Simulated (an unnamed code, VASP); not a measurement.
# PbO2 in two plane-wave programs, part 2 of 2

One calculation is typed for both programs; each brings its own data sets. How far apart do they land? The cell is taken from a series of runs on this material, whose earlier steps may have relaxed, scaled, displaced or heated it; both programs get it as it stands.

VASP 6.6.1 and the unnamed code.

So far: Set-up; VASP: zone-centre phonons, PBE.

## 3. The unnamed code: zone-centre phonons, PBE

Level of this step: the unnamed code beside VASP: Kohn-Sham DFT, plane waves, PBE (unnamed code).

The unnamed code runs on its default PAW (the set named soft_2) files.

The same cell, functional, mesh and smearing now go to the unnamed code, which takes its cutoff from its data sets.

Input file input.yaml:

```yaml
crystal:
  lattice:
    - [3.2725003306, 0.0, 0.0]
    - [-1.6362501653, 2.8340684201, 0.0]
    - [0.0, 0.0, 28.7]
  atoms:
    - { symbol: Pb, position: [0.3333333333, 0.6666666667, 0.3484320557] }
    - { symbol: O, position: [0.6666666667, 0.3333333333, 0.3933859536] }
    - { symbol: O, position: [0.6666666667, 0.3333333333, 0.3034781579] }
  periodic: [true, true, false]
kpoints:
  mp_grid: { grid: [18, 18, 1] }
hamiltonian:
  xc: pbe
scf:
  occupations: { method: methfessel_paxton, width: 0.15 }
output:
  eigenvalues: true
phonons:
  method: dfpt
```

Run with:

```console
$ dft run input.yaml --threads 8 --pin off --max-ram 14336MiB --backend cpu --events-out ev --progress --plain --runs-dir out
```

Numbers of over 12 decimals in the logs are rounded to 6 here.

The log of the run:

```text
Warning: crystal.symmetry: narrowed to the stabiliser of the run's FFT grids — unitary ops 12 → 6. A phonons.method: dfpt run fills in the rows of the dynamical matrix that it does not solve by its symmetry operations, which is exact only for operations that map its FFT grids onto themselves: filled in by any other, the frequencies could depend on the order in which like atoms are typed, or, by more than the grids' own error, on where the crystal sits among the grids' points. Excluded: 6 operations. The run can therefore solve more perturbations, solve them on more k-points, or both, and cost more. [rest of the remark cut]
Engine: dft, aarch64-unknown-linux-gnu
Pseudopotentials: kind: paw
Pseudopotential: Pb, paw, valence charge 14, recommended cutoff 420 eV (normal), Pb.paw
Pseudopotential: O, paw, valence charge 6, recommended cutoff 420 eV (normal), O.paw
Functional definition: PBE
  parameter kappa = 0.804
  parameter beta = 0.066725
  exchange = pbe_x(kappa = kappa, mu = beta*pi^2/3)
  correlation = pbe_c(beta = beta)
Crystal: 3 atoms, lattice volume = 266.178 Å³
Basis set: ecut = 420 eV, 5303 PW (Γ), exchange–correlation on 48×48×384 points (8 copies of the dense FFT grid, shifted against one another)
Bands: 17, of which v1, the nominal top of the filled ones, is band 13 counted from 1 (12 counted from 0)
Symmetry: 12 space group operations
k-points: 91 of 324 (irreducible under 2 space group operations, time reversal used)
Non-local potential: Pb, projectors of the file, l = 0: 2, l = 1: 2, l = 2: 2, l = 3: 2
Non-local potential: O, projectors of the file, l = 0: 2, l = 1: 2, l = 2: 1
PAW form: soft (Blöchl's): semilocal exchange-correlation on the pseudo side does not see the compensation charge
PAW one-centre angular grid: Pb, 590 points (default); XC on 64 Gauss nodes
PAW one-centre angular grid: O, 110 points (default); XC on 64 Gauss nodes
Initial density: superposition of atomic densities (neutral atoms: chi_scale 0, normalization atom), corrected by the library's trained network
Initial wavefunctions: pseudopotential atomic-orbital guess
Functional: x = pbe(κ = 0.804, μ = 0.219515), c = pbe(β = 0.066725)
SCF iter   1: F=—  HF=-13037.342306 eV  |F-HF|=—  |Δ(HF+E_count)|=         —  Δρ=2.85e-3  dr2=1.43e-2  ethr=1.77e-3  ⟨swp⟩=11.8  Hψ=14716  notcnv=0
preconditioner: auto → LDOS  [metal: Δε(μ)=0.081 eV  Ē_g=15.860 eV  σ=0.150 eV  W_gap=0.40  n_scr=16 (ndim 8)  ℏωp=11.6 eV  f_vac=0.809  D(μ)=1.38/eV (n_scr^D=8)  β→1.0]
SCF iter   2: F=—  HF=-13037.337740 eV  |F-HF|=—  |Δ(HF+E_count)|=   4.57e-3  S|Δr|=    0.00e0  Δρ=8.67e-4  dr2=1.39e-3  ethr=5.51e-5  ⟨swp⟩=3.8  Hψ=4933  notcnv=0
SCF iter   3: F=—  HF=-13037.337575 eV  |F-HF|=—  |Δ(HF+E_count)|=   1.64e-4  S|Δr|=    0.00e0  Δρ=2.15e-4  dr2=1.77e-4  ethr=5.36e-6  ⟨swp⟩=3.2  Hψ=3705  notcnv=0
SCF iter   4: F=—  HF=-13037.337564 eV  |F-HF|=—  |Δ(HF+E_count)|=   1.11e-5  S|Δr|=    0.00e0  Δρ=1.16e-4  dr2=2.94e-5  ethr=6.80e-7  ⟨swp⟩=3.4  Hψ=3579  notcnv=0
SCF iter   5: F=—  HF=-13037.337559 eV  |F-HF|=—  |Δ(HF+E_count)|=   5.34e-6  S|Δr|=    0.00e0  Δρ=2.23e-5  dr2=1.34e-6  ethr=1.13e-7  ⟨swp⟩=3.1  Hψ=2769  notcnv=0
SCF iter   6: F=—  HF=-13037.337563 eV  |F-HF|=—  |Δ(HF+E_count)|=   4.15e-6  S|Δr|=    0.00e0  Δρ=7.15e-6  dr2=1.02e-7  ethr=5.15e-9  ⟨swp⟩=3.3  Hψ=3478  notcnv=0
SCF iter   7: F=—  HF=-13037.337564 eV  |F-HF|=—  |Δ(HF+E_count)|=   6.50e-7  S|Δr|=    0.00e0  Δρ=1.50e-6  dr2=4.25e-9  ethr=3.92e-10  ⟨swp⟩=3.7  Hψ=3792  notcnv=0
SCF iter   8: F=—  HF=-13037.337564 eV  |F-HF|=—  |Δ(HF+E_count)|=   2.23e-7  S|Δr|=    0.00e0  Δρ=2.61e-7  dr2=1.11e-10  ethr=1.63e-11  ⟨swp⟩=3.7  Hψ=3803  notcnv=0
SCF iter   9: F=-13037.337564 eV  HF=-13037.337564 eV  |F-HF|=1.40e-10  |Δ(HF+E_count)|=   2.62e-9  S|Δr|=    0.00e0  Δρ=4.09e-8  dr2=2.19e-12  ethr=1.00e-12  ⟨swp⟩=19.9  Hψ=15495  notcnv=0
SCF 1 converged in 9 iterations: F = -13037.337564 eV  dr2 = 2.19e-12
  greatest PAW one-centre occupation: 0.985 electrons in one spin orbital (limit 2), on the Pb atom at site 0 (counted from 0), in its partial waves of l = 2
DFPT response loops at Γ: preconditioner auto → none (partly filled bands, converged f_vac=0.807); β = 0.50; Broyden in place of MSR1
SCF converged after 9 iterations
Stability not checked: this state was not tested for a lower state beside it, because cold or Methfessel-Paxton smearing, or corrected tetrahedra, fill the levels in a way that the test cannot read (fill_not_monotonic; see scf.lower_state_search)
Free energy (F): -13037.337564 eV
Harris-Foulkes:  -13037.337564 eV  (|F-HF|=1.40e-10)
Internal energy: -13037.343596 eV  (E = F + TS)
E sigma→0 (E₀):  -13037.339072 eV
Entropy (-TS):   0.006032 eV (2.011 meV/atom)
Fermi energy:    -8.262394 eV
Step filling:    the computed levels leave a gap of 0.0472 eV = 0.3 smearing widths at the electron count; against every level under it full and every level over it empty, smearing changes F+E_penalty+E_count by +4.043 meV and its σ→0 estimate by +2.535 meV
--- Per-component energies (eV) ---
  E_band       = -469.700395
  E_kinetic    = 635.455113
  E_local      = -41325.197673  (includes V_loc(G=0)·N_el)
  E_nonlocal   = 450.384828
  E_hartree    = 20251.688561
  E_xc         = -363.317141
  E_vxc        = -314.767951  (∫ρ·V_xc dr)
  E_paw        = -10729.517707  (= ΣΔE_a)
  E_vpaw       = -418.956626  (= ΣTr[D̂ρ^β])
  E_aug_tail   = 0.004685  (compensation charges beyond the density's cutoff)
  E_ewald      = 18043.155738
  E_smearing   = 0.006032  (= −TS)
  E_closure    = 0.000000  (closes the sum)
  Σ components = -13037.337564   (vs F -13037.337564, Δ=0.00e0)
--- Band table (eV; the first three rows and the last of 91) ---
  k-point 0: bands = [... 9 lower, -9.3956, -9.0340, -9.0340, -8.9266, -8.2914, -3.1410, -0.3756, -0.1090]
  k-point 1: bands = [... 9 lower, -9.4324, -9.1418, -9.0333, -8.9015, -8.1224, -3.0038, -0.3282, -0.0526]
  k-point 2: bands = [... 9 lower, -9.5381, -9.4090, -9.0313, -8.8523, -7.7708, -2.6274, -0.2042, 0.1161]
  k-point 90: bands = [... 9 lower, -11.0159, -10.8693, -9.3740, -8.3926, -5.9492, -3.2936, 0.4675, 0.6972]
--- Phonons (Γ-DFPT): 6 representative perturbations + reference, on 91 of 324 k-points (Σ response iterations 34) ---
  ASR residual: 7.096e-5 → 0.000e0 eV/Å²; symmetrization residual: 2.191e-5 eV/Å²
  The last average, over the group as it would stand without the narrowing to the FFT grids, took up to 6.106e-6 eV/Å² of the zone centre's force constants
  ASR residual per site (eV/Å²): 5.57e-5 7.10e-5 5.85e-5
  Γ frequencies (cm⁻¹): -102.17 -102.17 0.00 0.00 0.00 268.33 268.33 411.74 528.57
  non-analytic LO–TO correction: not included (Born effective charges unavailable; polar crystals: no LO–TO splitting at Γ)
```

Run time: 42 s. Hardware: 8 threads of Arm Neoverse V2, shared host.

## 4. Differences

Known differences besides the potentials themselves: the unnamed code cuts the interaction across the vacuum, VASP repeats the sheet with a dipole correction (LDIPOL); the cutoff is 420 eV in the unnamed code and 600 eV in VASP. Total energies have different zeros and are not compared.

Compared:

```tsv
quantity	unnamed code	VASP	difference
frequency 3 of the sorted lists (cm⁻¹)	0.0	-70.7	+70.7
```

That frequency is where the two lists differ most. Here are all the zone-centre modes by rising frequency (cm⁻¹; imaginary ones negative). Three are rigid translations and should lie at zero:

```tsv
program	modes
unnamed code	-102.2, -102.2, 0.0, 0.0, 0.0, 268.3, 268.3, 411.7, 528.6
VASP	-92.4, -92.4, -70.7, -0.1, -0.1, 272.2, 272.2, 356.0, 527.5
```

Not compared: the zone-centre modes one by one (VASP has an acoustic mode far from zero). Where the cell holds vacuum, a pressure given here is an average over it and none of the material.

## 5. Summary of results

| Item | Value |
| --- | --- |
| difference in frequency 3 of the sorted lists (zone-centre phonons, PBE) | 71 cm⁻¹ |

In words: The difference in frequency 3 of the sorted lists is 71 cm⁻¹ (zone-centre phonons, PBE). What causes the difference of the zone-centre phonons, PBE pair stays open here. Such differences can come from data sets, numerical settings and the points named under the comparisons, not from the functional's error against experiment.

## Correction: the dipole correction in a response run

The run discussed here is from an earlier part, so its input isn't shown above.

The input of VASP's phonon run of PbO2 at PBE combines linear response (IBRION = 8) with the dipole correction (LDIPOL). VASP doesn't warn of that, but in this version the combination can spoil the modes that move atoms along the normal. The modes show it: a free slab can be moved in any direction at no cost, so three of them must be zero, yet only two lie within 10 cm⁻¹ of zero.

The rerun leaves the dipole correction out. Changes to INCAR:

```diff
-LDIPOL = .TRUE.
-IDIPOL = 3
-DIPOL = 0.5 0.5 0.348
-LVHAR = .TRUE.
-KPAR = 2
+KPAR = 8
```

KPAR shares the k points among the ranks. Before and after:

| run | LDIPOL |
| --- | --- |
| first run | on |
| rerun | off |
| finite displacements | on |

The modes in cm⁻¹, with imaginary ones negative and each column sorted, so that a row need not be the same vibration throughout:

| no. | first run | rerun | finite displacements | unnamed code, unchanged |
| --- | --- | --- | --- | --- |
| 1 | -92.4 | -92.3 | -91.4 | -102.2 |
| 2 | -92.4 | -92.3 | -91.4 | -102.2 |
| 3 | -70.7 | -0.1 | -0.1 | 0.0 |
| 4 | -0.1 | -0.1 | -0.1 | 0.0 |
| 5 | -0.1 | 0.0 | 0.0 | 0.0 |
| 6 | 272.2 | 272.2 | 272.3 | 268.3 |
| 7 | 272.2 | 272.2 | 272.3 | 268.3 |
| 8 | 356.0 | 411.1 | 412.5 | 411.7 |
| 9 | 527.5 | 526.8 | 526.4 | 528.6 |

Finite displacements (IBRION = 6) are an independent check, and do work with the dipole correction. Row by row, the rerun and that check differ by at most 1.5 cm⁻¹. Differences are taken before rounding. The first run was on 2 MPI ranks of Intel Xeon Platinum 8375C at 2.90GHz (Ice Lake), shared host. The new runs used another build of VASP 6.6.1, on 8 MPI ranks of AMD EPYC (Zen 3) in a virtual machine, shared host.

Row by row, the first run and the rerun differ most at no. 3 (-70.7 against -0.1 cm⁻¹) and no. 8 (356.0 against 411.1 cm⁻¹). Row by row, the rerun and the unnamed code differ most at no. 1 (-92.3 against -102.2 cm⁻¹) and no. 2 (-92.3 against -102.2 cm⁻¹). The new values replace the first ones. The other numbers above are still those of the first settings.

[Lines on the potential files, build, host, timing and source positions are cut from VASP's logs without a mark.]

[Logs are printed without paths, hosts, clocks, repeated set-up lines and the standing remarks that a program may print on its own settings, such as how far it seeks lower states.]

[Hosts, paths, dates, database ids (printed as entryN), source tags and the programs' standing remarks are cut or masked in the printed files.]

[VASP runs that did not converge can be left out without a line of their own.]
